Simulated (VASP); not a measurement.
# GW on GaN, part 2 of 3

Aim: the quasiparticle gap of GaN, and what it costs to get it. The cell is of the wurtzite type, one of the forms listed for this formula. The start is a cell from a database of measured crystal structures.

VASP 6.6.1, plane waves and PAW; the level of theory is named at each step.

So far. Step 2 (Ground state, k-mesh 3×3×2): The cell has a gap of 1.94 eV on mesh and path and a pressure of +5.9 GPa, which holds the misfit of the given cell and coordinates with this functional, and any error of cutoff, mesh and data sets. Spin-orbit coupling is left out, which can shift or reorder these edges. Forces of up to 0.12 eV/Å remain in these settings.

The database entry behind the starting cell differs from later determinations by our own check (about 0.3 % short, ideal inner coordinate), so it need not match the best structure at ambient conditions.

**3. Empty bands, k-mesh 3×3×2**

Level of this step: PBE; plane waves and PAW (Ga_d_GW, N_GW) (VASP).

ALGO = Exact makes the empty bands from the converged ground state in one step. LOPTICS writes the k-derivatives of the orbitals (WAVEDER), which give the long-wavelength limit of the screening.

File INCAR:

```
SYSTEM = GaN
PREC = Accurate
ENCUT = 450
ISMEAR = 0
SIGMA = 0.01
LREAL = .FALSE.
GGA = PE
NBANDS = 104
ALGO = Exact
NELM = 1
LWAVE = .TRUE.
LCHARG = .FALSE.
LOPTICS = .TRUE.
NEDOS = 1000
CSHIFT = 0.1
```

File POSCAR:

```
GaN
1.0
    3.1800000000      0.0000000000      0.0000000000
   -1.5900000000      2.7539607840      0.0000000000
    0.0000000000      0.0000000000      5.1660000000
Ga N
2 2
Direct
    0.3333333333      0.6666666667      0.0000000000
    0.6666666667      0.3333333333      0.5000000000
    0.3333333333      0.6666666667      0.3750000000
    0.6666666667      0.3333333333      0.8750000000
```

File KPOINTS:

```
Automatic mesh
0
Gamma
3 3 2
0 0 0
```

PAW data sets: Ga_d_GW and N_GW (PBE family, release 64).

Started as:

```
$ mpirun -np 8 vasp_std
```

Output:

```text
[banner, memory and clock lines left out]
running    8 mpi-ranks, on    1 nodes
 distrk:  each k-point on    8 cores,    1 groups
 distr:  one band on    1 cores,    8 groups

 POSCAR found type information on POSCAR GaN
 POSCAR found :  2 types and       4 ions
 [... a notice as in an earlier step ...]

 LDA part: xc-table for (Slater+PW92), standard interpolation
 found WAVECAR, reading the header
  number of bands has changed, file:    24 present:   104
  trying to continue reading WAVECAR, but it might fail
 POSCAR, INCAR and KPOINTS ok, starting setup
 FFT: planning ... GRIDC
 FFT: planning ... GRID_SOFT
 FFT: planning ... GRID
 reading WAVECAR
 random initialization beyond band           24
 the WAVECAR file was read successfully
 initial charge from wavefunction
 entering main loop
       N       E                     dE             d eps       ncg     rms          rms(c)
DIA:   1    -0.239587685099E+02   -0.23959E+02    0.00000E+00     0   0.000E+00
   1 F= -.23958769E+02 E0= -.23958769E+02  d E =-.322994E-20
 writing wavefunctions
 optical routines
 imaginary and real dielectric function
 recalculating local potential from charge density
 direction            1
 direction            2
 direction            3
```

The job ended after 3.4 s (8 MPI ranks of Intel Xeon 6975P-C (Granite Rapids), shared host; peak memory 1 GiB; 18 s of CPU time).

From OUTCAR (step 3):

```text
 Found      6 irreducible k-points:

   k-points           NKPTS =      6   k-points in BZ     NKDIM =      6   number of bands    NBANDS=    104

   NELECT =      36.0000    total number of electrons

 E-fermi :   5.3930

 k-point     1 :       0.0000    0.0000    0.0000
  band No.  band energies     occupation
    ...
     14       4.2610      2.00000
     15       4.2610      2.00000
     16       5.2606      2.00000
     17       5.3299      2.00000
     18       5.3299      2.00000
     19       7.2665      0.00000
     20       9.5668      0.00000
     21      14.5703      0.00000
     22      15.1613      0.00000
     23      15.1613      0.00000
    ...

 k-point     4 :       0.0000    0.0000    0.5000
  band No.  band energies     occupation
    ...
     14       1.4202      2.00000
     15       4.7812      2.00000
     16       4.7812      2.00000
     17       4.7812      2.00000
     18       4.7812      2.00000
     19       9.5840      0.00000
     20       9.5840      0.00000
     21      13.8184      0.00000
     22      13.8184      0.00000
     23      15.6844      0.00000
    ...

  Total        1.6676380      1.6676380      1.6719226      0.0000000      0.0000000      0.0000000
  in kB       59.0572311     59.0572311     59.2089668      0.0000000      0.0000000      0.0000000
  external PRESSURE =      59.1078097 kB  Pullay stress =       0.0000000 kB

 POSITION                                       TOTAL-FORCE (eV/Angst)
 -----------------------------------------------------------------------------------
     -0.00000      1.83597      0.00000        -0.000000     -0.000000     -0.118696
      1.59000      0.91799      2.58300         0.000000      0.000000     -0.118696
     -0.00000      1.83597      1.93725        -0.000000     -0.000000      0.118696
      1.59000      0.91799      4.52025         0.000000     -0.000000      0.118696
 -----------------------------------------------------------------------------------
    total drift:                               -0.000000      0.000000      0.000336

  FREE ENERGIE OF THE ION-ELECTRON SYSTEM (eV)
  ---------------------------------------------------
  free  energy   TOTEN  =       -23.9587685099 eV

  energy  without entropy=      -23.9587685099  energy(sigma->0) =      -23.95876851

 plasma frequency squared (from intraband transitions) (eV^2)
  --------------------------------------------------------------------------------------
       0.000      -0.000       0.000
       0.000       0.000       0.000
       0.000       0.000       0.000

[... 11 parts as in an earlier step ...]

[... 2 further parts left out ...]
```

The gap is read on the k-mesh alone, so it is an upper bound where the band edges lie off the mesh.

A gap read on the k-mesh alone can miss the band edges.

This step gave:

```
gap on the k-mesh              : 1.937 eV
least direct gap on the k-mesh : 1.937 eV
```

WAVECAR now holds 104 bands for 36 electrons. Its independent-particle dielectric tensor has xx, yy, zz = 11.6, 11.6, 9.6 on this mesh, which isn't tested for convergence in mesh or bands and lacks local fields.

**4. G0W0, k-mesh 3×3×2**

This step: G0W0 on PBE; plane waves and PAW (Ga_d_GW, N_GW) (VASP 6.6.1).

G0W0 keeps orbitals and screening fixed and shifts each of the lowest NBANDSGW levels once.

File INCAR:

```
SYSTEM = GaN
PREC = Accurate
ENCUT = 450
ISMEAR = 0
SIGMA = 0.01
LREAL = .FALSE.
GGA = PE
NBANDS = 104
ALGO = EVGW0
NELMGW = 1
ENCUTGW = 100
NOMEGA = 48
PRECFOCK = Fast
NBANDSGW = 32
LWAVE = .FALSE.
LCHARG = .FALSE.
```

POSCAR is that of step 3.

KPOINTS is that of step 3.

Started as:

```
$ mpirun -np 8 vasp_std
```

Output:

```text
[banner, memory and clock lines left out]
running    8 mpi-ranks, on    1 nodes
 distrk:  each k-point on    8 cores,    1 groups
 distr:  one band on    1 cores,    8 groups

 POSCAR found type information on POSCAR GaN
 POSCAR found :  2 types and       4 ions
 [... a notice as in an earlier step ...]

|                                                                             |
|           W    W    AA    RRRRR   N    N  II  N    N   GGGG   !!!           |
|           W    W   A  A   R    R  NN   N  II  NN   N  G    G  !!!           |
|           W    W  A    A  R    R  N N  N  II  N N  N  G       !!!           |
|           W WW W  AAAAAA  RRRRR   N  N N  II  N  N N  G  GGG   !            |
|           WW  WW  A    A  R   R   N   NN  II  N   NN  G    G                |
|           W    W  A    A  R    R  N    N  II  N    N   GGGG   !!!           |
|                                                                             |
|     The default for ENCUTGWSOFT is different in this version of VASP.       |
|     please manually set ENCUTGWSOFT =100 in the INCAR file.                 |
|                                                                             |

 LDA part: xc-table for (Slater+PW92), standard interpolation
 found WAVECAR, reading the header
 POSCAR, INCAR and KPOINTS ok, starting setup
 FFT: planning ... GRIDC
 FFT: planning ... GRID_SOFT
 FFT: planning ... GRID
 reading WAVECAR
 the WAVECAR file was read successfully
 initial charge from wavefunction
 available memory per node:    125.02 GB, setting MAXMEM to    128019

 The Fermi energy was updated, please check that it is located mid-gap
 values below the HOMO (VB) or above the LUMO (CB) will cause erroneous energies
 E-fermi :   6.2982

 calculate exact exchange contribution
 the WAVEDER file was read successfully
energies w=
    0.000    0.000    0.791    0.000    1.578    0.000    2.360    0.000
    3.132    0.000    3.893    0.000    4.642    0.000    5.378    0.000
    6.100    0.000    6.808    0.000    7.504    0.000    8.188    0.000
    8.863    0.000    9.530    0.000   10.190    0.000   10.847    0.000
   11.503    0.000   12.160    0.000   12.822    0.000   13.490    0.000
   14.170    0.000   14.864    0.000   15.576    0.000   16.312    0.000
   17.075    0.000   17.872    0.000   18.710    0.000   19.597    0.000
   20.542    0.000   21.556    0.000   22.653    0.000   23.849    0.000
   25.165    0.000   26.626    0.000   28.267    0.000   30.129    0.000
   32.269    0.000   34.763    0.000   37.716    0.000   41.275    0.000
   45.658    0.000   51.194    0.000   58.410    0.000   68.204    0.000
   82.241    0.000  103.986    0.000  142.059    0.000  225.487    0.000
 responsefunction array rank=     120
 LDA part: xc-table for (Slater+PW92), standard interpolation

 min. memory requirement per mpi rank     67.8 MB, per node    542.1 MB

 allocating   6 responsefunctions rank=   120
 shmem allocating  48 responsefunctions rank=   120
 response function shared by NCSHMEM nodes    1
 Doing            6  frequencies on each core in blocks of           48
NQ=   1    0.0000    0.0000    0.0000,
|.........|.........|.........|.........|.........|.........|.........|.........
 performed         95000 updates of chi_q(r,r)
[... 13 lines left out ...]
NQ=   5    0.3333    0.0000    0.5000,
|.........|.........|.........|.........|.........|.........|.........|.........
 performed        662000 updates of chi_q(r,r)
 total number of BLAS operations         58.44 Gflops
NQ=   6    0.3333    0.3333    0.5000,
|.........|.........|.........|.........|.........|.........|.........|.........
 performed        784000 updates of chi_q(r,r)
 total number of BLAS operations         69.85 Gflops
 resolving degeneracies of screened two electron integrals

 calculate QP shifts <psi_nk| G(iteration)W_0 |psi_nk>: iteration 1
 entering main loop
```

Elapsed: 8.4 s, on 8 MPI ranks; peak memory 1 GiB; 53 s of CPU time.

From OUTCAR (step 4):

```text
 Found      6 irreducible k-points:

   k-points           NKPTS =      6   k-points in BZ     NKDIM =     18   number of bands    NBANDS=    104

   NELECT =      36.0000    total number of electrons

 E-fermi :   6.2982

 QP shifts <psi_nk| G(iteration)W_0 |psi_nk>: iteration 1
 for sc-GW calculations column KS-energies equals QP-energies in previous step
 and V_xc(KS)=  KS-energies - (<T + V_ion + V_H > + <T+V_H+V_ion>^1  + <V_x>^1)
 k-point   1 :       0.0000    0.0000    0.0000
  band No.  KS-energies  QP-energies   sigma(KS)   V_xc(KS)     V^pw_x(r,r')   Z            occupation Imag(sigma)
    ...
     15       4.2610       3.8488     -17.3957     -16.8468     -21.1937       0.7508       2.0000       0.1272
     16       5.2606       5.0418     -17.9805     -17.6918     -21.3918       0.7577       2.0000       0.1149
     17       5.3299       5.0394     -18.1701     -17.7857     -21.8308       0.7556       2.0000       0.1197
     18       5.3299       5.0394     -18.1701     -17.7857     -21.8308       0.7556       2.0000       0.1197
     19       7.2665       7.9915     -12.4926     -13.4276      -8.5811       0.7754       0.0000      -0.1066
     20       9.5668      10.3875     -11.5043     -12.5535      -7.0330       0.7822       0.0000      -0.1198
     21      14.5703      15.6118     -13.0956     -14.5141      -7.6675       0.7342       0.0000      -0.2014
     22      15.1613      15.8807     -10.3238     -11.2488      -5.2322       0.7777       0.0000      -0.1648
    ...

 k-point   2 :       0.3333    0.0000    0.0000
  band No.  KS-energies  QP-energies   sigma(KS)   V_xc(KS)     V^pw_x(r,r')   Z            occupation Imag(sigma)
    ...
     15       1.3880       0.7544     -16.1974     -15.3406     -20.2289       0.7394       2.0000       0.1654
     16       2.8946       2.3562     -16.3605     -15.6371     -20.2686       0.7444       2.0000       0.1449
     17       4.0009       3.6118     -16.8242     -16.3101     -20.2960       0.7567       2.0000       0.1236
     18       4.5813       4.2175     -17.5863     -17.1050     -21.2893       0.7557       2.0000       0.1251
     19      10.2012      10.9315     -12.0025     -12.9461      -7.6967       0.7739       0.0000      -0.1211
     20      11.0392      11.8132     -11.2645     -12.2549      -6.7012       0.7816       0.0000      -0.1259
     21      12.0177      12.6625     -11.5519     -12.3883      -7.0318       0.7709       0.0000      -0.1351
     22      13.7862      14.8895     -12.8034     -14.2708      -7.8202       0.7519       0.0000      -0.1626
    ...

 k-point   3 :       0.3333    0.3333    0.0000
  band No.  KS-energies  QP-energies   sigma(KS)   V_xc(KS)     V^pw_x(r,r')   Z            occupation Imag(sigma)
    ...
     15      -0.0493      -0.8210     -14.2193     -13.1611     -18.3082       0.7293       2.0000       0.2045
     16       2.2551       1.6738     -15.8249     -15.0447     -19.6020       0.7450       2.0000       0.1487
     17       2.2551       1.6738     -15.8249     -15.0447     -19.6020       0.7450       2.0000       0.1487
     18       2.5886       1.9779     -16.0502     -15.2332     -19.8206       0.7475       2.0000       0.1426
     19      10.3863      10.5756      -9.8000     -10.0391      -5.5063       0.7917       0.0000      -0.1189
     20      13.1830      14.5508     -13.6905     -15.5076      -8.8474       0.7527       0.0000      -0.1523
     21      13.1830      14.5508     -13.6905     -15.5076      -8.8474       0.7527       0.0000      -0.1523
     22      13.7517      14.5112     -12.5635     -13.5717      -7.7450       0.7532       0.0000      -0.1664
    ...

[... 8 parts as in an earlier step ...]

[... 3 further parts left out ...]
```

Numbers from this step:

```yaml
quasiparticle_gap_on_the_mesh: 2.950 eV
smallest_direct_quasiparticle_gap_on_the_mesh: 2.950 eV
gap_of_the_starting_orbitals_on_the_mesh: 1.937 eV
```

GW takes the gap from 1.937 to 2.950 eV. Spin-orbit coupling is left out. The value holds for 104 bands, ENCUTGW = 100 eV and this mesh, and isn't shown to be converged in them.

**5. Ground state, k-mesh 3×3×4**

This step: PBE; plane waves and PAW (Ga_d_GW, N_GW) (VASP 6.6.1).

The orbitals come from a self-consistent PBE run. A small SIGMA keeps every occupation at zero or full.

File INCAR:

```
SYSTEM = GaN
PREC = Accurate
ENCUT = 450
EDIFF = 1E-08
NELM = 100
ISMEAR = 0
SIGMA = 0.01
LREAL = .FALSE.
ALGO = Normal
GGA = PE
NBANDS = 24
LORBIT = 11
LWAVE = .TRUE.
LCHARG = .FALSE.
KPAR = 4
```

POSCAR is that of step 4.

File KPOINTS:

```
Automatic mesh
0
Gamma
3 3 4
0 0 0
```

Started as:

```
$ mpirun -np 8 vasp_std
```

Output:

```text
[banner, memory and clock lines left out]
running    8 mpi-ranks, on    1 nodes
[...]
[... a notice as in an earlier step ...]

 LDA part: xc-table for (Slater+PW92), standard interpolation
 POSCAR, INCAR and KPOINTS ok, starting setup
[...]
entering main loop
       N       E                     dE             d eps       ncg     rms          rms(c)
DAV:   1     0.383506269071E+03    0.38351E+03   -0.18614E+04   440   0.230E+03
DAV:   2     0.206353246791E+02   -0.36287E+03   -0.35028E+03   496   0.532E+02
DAV:   3    -0.265056549368E+02   -0.47141E+02   -0.46618E+02   544   0.228E+02
DAV:   4    -0.281334323336E+02   -0.16278E+01   -0.16266E+01   528   0.519E+01
[...]
DAV:  15    -0.239626165837E+02   -0.21503E-07   -0.28437E-07   656   0.106E-02    0.676E-04
DAV:  16    -0.239626165558E+02    0.27915E-07   -0.39829E-08   520   0.207E-03    0.580E-05
DAV:  17    -0.239626165539E+02    0.18954E-08   -0.41753E-09   296   0.636E-04
   1 F= -.23962617E+02 E0= -.23962617E+02  d E =-.175541E-13
 writing wavefunctions
```

The job ended after 2.8 s (8 MPI ranks; peak memory 1.1 GiB; 15 s of CPU time).

Parts of OUTCAR (step 5):

```text
  Total        1.7421941      1.7421941      1.6638313      0.0000000      0.0000000      0.0000000
  in kB       61.6975391     61.6975391     58.9224247      0.0000000      0.0000000      0.0000000
  external PRESSURE =      60.7725010 kB  Pullay stress =       0.0000000 kB

 POSITION                                       TOTAL-FORCE (eV/Angst)
 -----------------------------------------------------------------------------------
     -0.00000      1.83597      0.00000        -0.000000      0.000000     -0.124425
      1.59000      0.91799      2.58300        -0.000000     -0.000000     -0.124425
     -0.00000      1.83597      1.93725        -0.000000      0.000000      0.124425
      1.59000      0.91799      4.52025         0.000000      0.000000      0.124425
 -----------------------------------------------------------------------------------
    total drift:                               -0.000000      0.000000      0.000351

  FREE ENERGIE OF THE ION-ELECTRON SYSTEM (eV)
  ---------------------------------------------------
  free  energy   TOTEN  =       -23.9626165539 eV

  energy  without entropy=      -23.9626165539  energy(sigma->0) =      -23.96261655

[... 1 part as in an earlier step ...]

[... 2 further parts left out ...]
[key lines of the parts left out:]
E-fermi :   5.3796
```

The cell has a gap of 1.94 eV on this mesh and a pressure of +6.1 GPa, which holds the misfit of the given cell and coordinates with this functional, and any error of cutoff, mesh and data sets. Spin-orbit coupling is left out, which can shift or reorder these edges. Forces of up to 0.12 eV/Å remain in these settings.

**6. Empty bands, k-mesh 3×3×4**

The empty bands are made again, for the run that follows.

File INCAR:

```
SYSTEM = GaN
PREC = Accurate
ENCUT = 450
ISMEAR = 0
SIGMA = 0.01
LREAL = .FALSE.
GGA = PE
NBANDS = 104
ALGO = Exact
NELM = 1
LWAVE = .TRUE.
LCHARG = .FALSE.
LOPTICS = .TRUE.
NEDOS = 1000
CSHIFT = 0.1
```

POSCAR is that of step 5.

KPOINTS is that of step 5.

Started as:

```
$ mpirun -np 8 vasp_std
```

Output:

```text
[... set-up lines as in an earlier step ...]
 entering main loop
       N       E                     dE             d eps       ncg     rms          rms(c)
DIA:   1    -0.239626165562E+02   -0.23963E+02    0.00000E+00     0   0.000E+00
   1 F= -.23962617E+02 E0= -.23962617E+02  d E =-.490310E-20
 writing wavefunctions
 optical routines
 imaginary and real dielectric function
 recalculating local potential from charge density
 direction            1
 direction            2
 direction            3
```

Elapsed: 4.2 s, on 8 MPI ranks; peak memory 1.2 GiB; 24 s of CPU time.

From OUTCAR (step 6):

```text
  Total        1.7429308      1.7429308      1.6645807      0.0000000      0.0000000     -0.0000000
  in kB       61.7236289     61.7236289     58.9489609      0.0000000      0.0000000     -0.0000000
  external PRESSURE =      60.7987396 kB  Pullay stress =       0.0000000 kB

 POSITION                                       TOTAL-FORCE (eV/Angst)
 -----------------------------------------------------------------------------------
     -0.00000      1.83597      0.00000        -0.000000      0.000000     -0.124422
      1.59000      0.91799      2.58300         0.000000     -0.000000     -0.124422
     -0.00000      1.83597      1.93725        -0.000000      0.000000      0.124422
      1.59000      0.91799      4.52025         0.000000     -0.000000      0.124422
 -----------------------------------------------------------------------------------
    total drift:                               -0.000000      0.000000      0.000336

  FREE ENERGIE OF THE ION-ELECTRON SYSTEM (eV)
  ---------------------------------------------------
  free  energy   TOTEN  =       -23.9626165562 eV

  energy  without entropy=      -23.9626165562  energy(sigma->0) =      -23.96261656

[... 1 part as in an earlier step ...]

[... 2 further parts left out ...]
[key lines of the parts left out:]
E-fermi :   5.3932
```

**A fault in the set-up: too few frequencies**

VASP gave no warning about it, but the frequency grid of the run of step 4 is coarse. With NOMEGA = 48 and the range left to VASP, the grid reaches 225 eV, and near 10 eV its points lie 0.66 eV apart. A coarse grid also brings a wide broadening, because the default CSHIFT goes as OMEGAMAX/NOMEGA, and that shifts the quasiparticle levels.

The cure is more frequencies, with the end of the grid's dense part (OMEGAMAX) set by hand. CSHIFT is fixed as well, or the broadening would change with every grid. After a fresh ground state and empty bands, the GW step runs with these changes:

```diff
-NOMEGA = 48
+NOMEGA = 384
+MAXMEM = 1400
+OMEGAMAX = 30
+CSHIFT = 0.2
```

MAXMEM only caps each rank's memory. Started by `mpirun -np 4 vasp_std`, it gives these band edges in OUTCAR:

```text
 k-point   1 :       0.0000    0.0000    0.0000
  band No.  KS-energies  QP-energies   sigma(KS)   V_xc(KS)     V^pw_x(r,r')   Z            occupation Imag(sigma)
    ...
     18       5.3299       5.0619     -18.1433     -17.7857     -21.8308       0.7492       2.0000       0.0461
     19       7.2665       7.9720     -12.5129     -13.4276      -8.5811       0.7713       0.0000      -0.0440
```

All runs of the test:

| run | NOMEGA | OMEGAMAX (eV) | CSHIFT (eV) | spacing near 10 eV (eV) | gap (eV) | wall time |
| --- | --- | --- | --- | --- | --- | --- |
| first run | 48 | default | default | 0.66 | 2.950 | 8.4 s |
| the same again | 48 | default | default | 0.66 | 2.950 | 12 s |
| test | 192 | 30 | 0.4 | 0.30 | 2.934 | 13 s |
| test | 192 | 30 | 0.2 | 0.30 | 2.909 | 17 s |
| rerun | 384 | 30 | 0.2 | 0.15 | 2.910 | 20 s |

Doubling the grid from 192 to 384 points moves the gap by 1 meV. Halving the broadening from 0.4 to 0.2 eV moves it by 24 meV. That leaves about 0.02 eV of doubt from the frequency integration. The first run was on 8 MPI ranks of Intel Xeon 6975P-C (Granite Rapids), shared host. The new runs used another build of VASP 6.6.1, on 4 MPI ranks of AMD EPYC (Zen 4) in a virtual machine, shared host.

The quasiparticle gap on this mesh is 2.91 eV, not 2.95 eV: the first grid put it 0.04 eV (1 %) too high. The GW correction to the starting gap is +0.97 eV in place of +1.01 eV. Any other number above that rests on the quasiparticle levels is still that of the coarse grid. The reruns keep the bands, response cutoff and k mesh of the first, so they say nothing about convergence in those.

(Continued in part 3 of 3.)

[Lines on the potential files, build, host, timing and source positions are cut from VASP's logs without a mark.]

[Logs are printed without paths, hosts, clocks, repeated set-up lines and the standing remarks that a program may print on its own settings, such as how far it seeks lower states.]

[Hosts, paths, dates, database ids (printed as entryN), source tags and the programs' standing remarks are cut or masked in the printed files.]

[Pressures printed for these runs are not shown converged in the cutoff: they can be off by several GPa and have the wrong sign.]
